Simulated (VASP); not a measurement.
# Mg5H2O6 (P-3m1) in VASP: notebook

Mg5H2O6 is run at these levels: r2SCAN, PBEsol; tasks: electric field gradients.

All numbers are computed with VASP 6.6.1; they aren't measurements. Logs are shortened: lines on timing, memory, paths and dates and some standing lists are left out, and cuts for length are marked.

### Step 1. The cell of the first run

Symmetry: P-3m1, No. 164, trigonal system. The conventional cell has a = 3.007 Å, b = 3.007 Å, c = 14.538 Å, α = 90.00°, β = 90.00°, γ = 120.00°. Within 2.7 Å of Mg (site symmetry 3m) lie 6 O at 2.04 to 2.12 Å and 3 H at 2.67 Å. Mg (site symmetry 3m) has 6 O at 2.11 to 2.12 Å within 2.8 Å. Within 2.8 Å of Mg (site symmetry -3m) lie 6 O at 2.11 Å. H (site symmetry 3m) has 1 O at 0.96 Å within 1.3 Å. Within 2.8 Å of O (site symmetry 3m) lie 6 Mg at 2.11 Å. Within 3.1 Å of O (site symmetry 3m) lie 6 Mg at 2.12 Å and 12 O at 2.87 to 3.01 Å. Within 1.3 Å of O (site symmetry 3m) lie 1 H at 0.96 Å.

### Step 2. Electric field gradients, r2SCAN

POSCAR reads:

```
Mg5H2O6
1.0
    3.0067254844      0.0000000000      0.0000000000
   -1.5033627422      2.6039006517      0.0000000000
    0.0000000000      0.0000000000     14.5381729901
Mg H O
5 2 6
Direct
    0.6666666667      0.3333333333      0.1669002200
    0.3333333333      0.6666666667      0.8330997800
    0.3333333333      0.6666666667      0.3339015700
    0.6666666667      0.3333333333      0.6660984300
    0.0000000000      0.0000000000      0.5000000000
    0.3333333333      0.6666666667      0.0276981800
    0.6666666667      0.3333333333      0.9723018200
    0.3333333333      0.6666666667      0.5830961400
    0.6666666667      0.3333333333      0.4169038600
    0.0000000000      0.0000000000      0.7494001900
    0.6666666667      0.3333333333      0.9062668200
    0.3333333333      0.6666666667      0.0937331800
    0.0000000000      0.0000000000      0.2505998100
```

INCAR.step1 reads:

```
PREC     = Accurate       # precision mode
ENCUT    = 520            # plane-wave cutoff, eV
ISMEAR   = -1             # smearing method
SIGMA    = 0.02           # smearing width, eV
LREAL    = False          # projectors in reciprocal space
LASPH    = True           # aspherical terms in the spheres
NELM     = 100            # most SCF steps
NBANDS   = 36             # bands
GGA      = PE             # functional
ALGO     = Normal         # electronic algorithm
EDIFF    = 1E-4           # SCF threshold, eV
LWAVE    = True           # write WAVECAR
LCHARG   = False          # write CHGCAR
```

INCAR.step2 reads:

```
PREC     = Accurate       # precision mode
ENCUT    = 520            # plane-wave cutoff, eV
EDIFF    = 1E-8           # SCF threshold, eV
ISMEAR   = -1             # smearing method
SIGMA    = 0.02           # smearing width, eV
LREAL    = False          # projectors in reciprocal space
LASPH    = True           # aspherical terms in the spheres
NELM     = 100            # most SCF steps
ALGO     = Normal         # electronic algorithm
ISIF     = 2              # what is computed and relaxed
LWAVE    = False          # write WAVECAR
LCHARG   = False          # write CHGCAR
METAGGA  = R2SCAN         # meta-GGA
LMIXTAU  = True         
LEFG     = True         
NBANDS   = 36             # bands
ISTART   = 1
```

KPOINTS reads:

```
regular mesh
0
Gamma
  8 8 2
```

Potentials or basis: VASP PAW PBE potentials, release 64 (Mg, H, O).

Launch:

```sh
$ cat potpaw_PBE.64/Mg/POTCAR potpaw_PBE.64/H/POTCAR potpaw_PBE.64/O/POTCAR > POTCAR
$ cp INCAR.step1 INCAR
$ mpirun -np 1 vasp_std > vasp.out
$ cp INCAR.step2 INCAR
$ mpirun -np 1 vasp_std > vasp.out
```

OUTCAR:

```text
PREC = Accurate
   ENCUT = 520
   EDIFF = 1E-8
   ISMEAR = -1
   LREAL = False
   LASPH = True
   NELM = 100
   ISIF = 2
   METAGGA = R2SCAN
   ISTART = 1

 ion  position               nearest neighbor table
   1  0.667  0.333  0.167-  12 2.04  12 2.04  12 2.04  13 2.12  13 2.12  13 2.12   3 2.98   3 2.98
                             3 2.98
   2  0.333  0.667  0.833-  11 2.04  11 2.04  11 2.04  10 2.12  10 2.12  10 2.12   4 2.98   4 2.98
                             4 2.98
   3  0.333  0.667  0.334-   9 2.11   9 2.11   9 2.11  13 2.12  13 2.12  13 2.12   5 2.97   5 2.97
                             5 2.97   1 2.98   1 2.98   1 2.98
   4  0.667  0.333  0.666-   8 2.11   8 2.11   8 2.11  10 2.12  10 2.12  10 2.12   5 2.97   5 2.97
                             5 2.97   2 2.98   2 2.98   2 2.98
   5  0.000  0.000  0.500-   8 2.11   9 2.11   9 2.11   8 2.11   9 2.11   8 2.11   3 2.97   4 2.97
                             3 2.97   4 2.97   4 2.97   3 2.97
   6  0.333  0.667  0.028-  12 0.96
   7  0.667  0.333  0.972-  11 0.96
   8  0.333  0.667  0.583-   4 2.11   4 2.11   4 2.11   5 2.11   5 2.11   5 2.11
   9  0.667  0.333  0.417-   3 2.11   3 2.11   3 2.11   5 2.11   5 2.11   5 2.11
  10  0.000  0.000  0.749-   4 2.12   4 2.12   4 2.12   2 2.12   2 2.12   2 2.12
  11  0.667  0.333  0.906-   7 0.96   2 2.04   2 2.04   2 2.04
  12  0.333  0.667  0.094-   6 0.96   1 2.04   1 2.04   1 2.04
  13  0.000  0.000  0.251-   3 2.12   3 2.12   3 2.12   1 2.12   1 2.12   1 2.12

  LATTYP: Found a hexagonal cell.
 ALAT       =     3.0067254844
 C/A-ratio  =     4.8352179358

  Lattice vectors:

 A1 = (   3.0067254844,   0.0000000000,   0.0000000000)
 A2 = (  -1.5033627422,   2.6039006517,   0.0000000000)
 A3 = (   0.0000000000,   0.0000000000,  14.5381729901)

Analysis of symmetry for initial positions (statically):
=====================================================================
 Subroutine PRICEL returns:
 Original cell was already a primitive cell.

 Routine SETGRP: Setting up the symmetry group for a
 hexagonal supercell.

 Subroutine GETGRP returns: Found 12 space group operations
 (whereof 12 operations were pure point group operations)
 out of a pool of 24 trial point group operations.

The static configuration has the point symmetry D_3d.

Analysis of symmetry for dynamics (positions and initial velocities):
=====================================================================
 Subroutine PRICEL returns:
 Original cell was already a primitive cell.

[... 979 lines left out ...]
 -----------------------------------------------------------------------------------
      1.50336      0.86797      2.42642        -0.000000      0.000000      0.046024
     -0.00000      1.73593     12.11175         0.000000     -0.000000     -0.046024
     -0.00000      1.73593      4.85432        -0.000000     -0.000000     -0.029701
      1.50336      0.86797      9.68385         0.000000      0.000000      0.029701
      0.00000      0.00000      7.26909        -0.000000      0.000000     -0.000000
     -0.00000      1.73593      0.40268        -0.000000      0.000000     -0.002312
      1.50336      0.86797     14.13549        -0.000000      0.000000      0.002312
     -0.00000      1.73593      8.47715        -0.000000     -0.000000     -0.010411
      1.50336      0.86797      6.06102        -0.000000      0.000000      0.010411
      0.00000      0.00000     10.89491        -0.000000      0.000000      0.008280
      1.50336      0.86797     13.17546        -0.000000      0.000000     -0.075179
     -0.00000      1.73593      1.36271        -0.000000     -0.000000      0.075179
      0.00000      0.00000      3.64326        -0.000000      0.000000     -0.008280
 -----------------------------------------------------------------------------------
    total drift:                                0.000000     -0.000000      0.000000

  FREE ENERGIE OF THE ION-ELECTRON SYSTEM (eV)
  ---------------------------------------------------
  free  energy   TOTEN  =       -96.8577009303 eV

  energy  without entropy=      -96.8577009303  energy(sigma->0) =      -96.85770093

 Electric field gradients (V/A^2)
---------------------------------------------------------------------
 ion       V_xx      V_yy      V_zz      V_xy      V_xz      V_yz
---------------------------------------------------------------------
   1      -0.549    -0.550     1.099    -0.000    -0.000     0.000
   2      -0.549    -0.550     1.099    -0.000    -0.000     0.000
   3      -0.223    -0.224     0.447    -0.000    -0.000     0.000
   4      -0.223    -0.224     0.447    -0.000    -0.000     0.000
   5      -0.256    -0.256     0.512    -0.000    -0.000     0.000
   6     -22.793   -22.794    45.587    -0.001    -0.000     0.000
   7     -22.793   -22.794    45.587    -0.001    -0.000     0.000
   8       2.060     2.063    -4.123     0.003     0.000    -0.000
   9       2.060     2.063    -4.123     0.003     0.000    -0.000
  10       3.198     3.201    -6.399     0.003     0.000    -0.000
  11     -70.217   -70.213   140.431     0.003    -0.000     0.000
  12     -70.217   -70.213   140.431     0.003    -0.000     0.000
  13       3.198     3.201    -6.399     0.003     0.000    -0.000
---------------------------------------------------------------------

 Electric field gradients after diagonalization (V/A^2)
 (convention: |V_zz| > |V_xx| > |V_yy|)
----------------------------------------------------------------------
 ion       V_xx      V_yy      V_zz     asymmetry (V_yy - V_xx)/ V_zz
----------------------------------------------------------------------
   1      -0.550    -0.549     1.099       0.000
   2      -0.550    -0.549     1.099       0.000
   3      -0.224    -0.223     0.447       0.000
   4      -0.224    -0.223     0.447       0.000
   5      -0.256    -0.256     0.512       0.000
   6     -22.795   -22.792    45.587       0.000
   7     -22.795   -22.792    45.587       0.000
   8       2.065     2.058    -4.123       0.002
   9       2.065     2.058    -4.123       0.002
  10       3.203     3.196    -6.399       0.001
  11     -70.219   -70.211   140.431       0.000
  12     -70.219   -70.211   140.431       0.000
  13       3.203     3.196    -6.399       0.001
----------------------------------------------------------------------

           NMR quadrupolar parameters

 Cq : quadrupolar parameter    Cq=e*Q*V_zz/h
 eta: asymmetry parameters     (V_yy - V_xx)/ V_zz
 Q  : nuclear electric quadrupole moment in mb (millibarn)
----------------------------------------------------------------------
 ion       Cq(MHz)       eta       Q (mb)
----------------------------------------------------------------------
   1       0.003       0.000       1.000
   2       0.003       0.000       1.000
   3       0.001       0.000       1.000
   4       0.001       0.000       1.000
   5       0.001       0.000       1.000
   6       0.110       0.000       1.000
   7       0.110       0.000       1.000
   8      -0.010       0.002       1.000
   9      -0.010       0.002       1.000
  10      -0.015       0.001       1.000
  11       0.340       0.000       1.000
  12       0.340       0.000       1.000
  13      -0.015       0.001       1.000
----------------------------------------------------------------------
```

OSZICAR.step1:

```text
N       E                     dE             d eps       ncg     rms          rms(c)
DAV:   1     0.243809999723E+03    0.24381E+03   -0.23882E+04  1440   0.122E+03
DAV:   2    -0.672181949675E+02   -0.31103E+03   -0.29932E+03  1888   0.271E+02
DAV:   3    -0.839821512491E+02   -0.16764E+02   -0.16686E+02  1788   0.646E+01
DAV:   4    -0.841069250994E+02   -0.12477E+00   -0.12465E+00  1764   0.637E+00
DAV:   5    -0.841078342488E+02   -0.90915E-03   -0.90891E-03  1792   0.549E-01    0.181E+01
DAV:   6    -0.743700366519E+02    0.97378E+01   -0.33937E+01  1684   0.303E+01    0.570E+00
DAV:   7    -0.743363471695E+02    0.33689E-01   -0.89386E-01  1652   0.476E+00    0.380E+00
DAV:   8    -0.742777933882E+02    0.58554E-01   -0.21210E-01  1852   0.416E+00    0.653E-01
DAV:   9    -0.742717105170E+02    0.60829E-02   -0.40479E-02  1784   0.120E+00    0.215E-01
DAV:  10    -0.742717772478E+02   -0.66731E-04   -0.18182E-03  1812   0.274E-01    0.131E-01
DAV:  11    -0.742716964012E+02    0.80847E-04   -0.23255E-03  1816   0.516E-01    0.674E-02
DAV:  12    -0.742716206149E+02    0.75786E-04   -0.81000E-04  1776   0.210E-01
   1 F= -.74271621E+02 E0= -.74271621E+02  d E =-.313205E-11
```

Run time: 6.8 min. Hardware: 1 thread of AMD EPYC 7R13 (Zen 3), shared host; peak memory 0.26 GiB.

What came out:

| Property | Result |
| --- | --- |
| Free energy | -96.8577 eV |
| Pressure | -0.7 GPa |
| Largest force | 0.075 eV/Å |
| Band gap on the k mesh | 4.96 eV |
| Largest electric field gradient by atom | Mg +1.1, +0.4, +0.5 (equal values listed once); H +45.6; O -4.1, -6.4, +140.4 (equal values listed once) V/Å² |

Forces in eV/Å, atoms in the order of the input:
```
Mg   0.000  0.000  0.046
Mg   0.000  0.000 -0.046
Mg   0.000  0.000 -0.030
Mg   0.000  0.000  0.030
Mg   0.000  0.000  0.000
H    0.000  0.000 -0.002
H    0.000  0.000  0.002
O    0.000  0.000 -0.010
O    0.000  0.000  0.010
O    0.000  0.000  0.008
O    0.000  0.000 -0.075
O    0.000  0.000  0.075
O    0.000  0.000 -0.008
```

Stress tensor (GPa, compression positive):
```
-0.76  0.00  0.00
 0.00 -0.76  0.00
 0.00  0.00 -0.48
```

Levels at points of the mesh, in eV from the valence-band top:
| k point | band 20 | band 21 | band 22 | band 23 | band 24 | band 25 | band 26 | band 27 | band 28 | band 29 |
| --- | --- | --- | --- | --- | --- | --- | --- | --- | --- | --- |
| (0.00, 0.00, 0.00) | -0.27 | -0.14 | -0.14 | 0.00 | 0.00 | 4.96 | 6.40 | 7.08 | 8.33 | 8.60 |
| (0.50, 0.00, 0.00) | -1.20 | -0.98 | -0.79 | -0.72 | -0.63 | 8.14 | 9.08 | 9.48 | 10.14 | 10.34 |
| (0.00, 0.00, 0.50) | -0.35 | -0.13 | -0.13 | 0.00 | 0.00 | 5.10 | 6.02 | 7.52 | 8.10 | 8.64 |
| (0.50, 0.00, 0.50) | -1.18 | -1.02 | -0.76 | -0.76 | -0.64 | 8.20 | 9.02 | 9.34 | 10.33 | 10.45 |

Electric field gradients, principal values (V/Å²):
| atom | least | middle | greatest (by size) |
| --- | --- | --- | --- |
| 1 Mg | -0.549 | -0.550 | 1.099 |
| 2 Mg | -0.549 | -0.550 | 1.099 |
| 3 Mg | -0.223 | -0.224 | 0.447 |
| 4 Mg | -0.223 | -0.224 | 0.447 |
| 5 Mg | -0.256 | -0.256 | 0.512 |
| 6 H | -22.792 | -22.795 | 45.587 |
| 7 H | -22.792 | -22.795 | 45.587 |
| 8 O | 2.058 | 2.065 | -4.123 |
| 9 O | 2.058 | 2.065 | -4.123 |
| 10 O | 3.196 | 3.203 | -6.399 |
| 11 O | -70.211 | -70.219 | 140.431 |
| 12 O | -70.211 | -70.219 | 140.431 |
| 13 O | 3.196 | 3.203 | -6.399 |

Caveat: without QUAD_EFG the Cq values of the log hold for a quadrupole moment of 1 mb, not for the nuclei; the PAW data sets were made with another functional, which shifts forces and pressure a little.

(Part 1 of 3 ends here.)
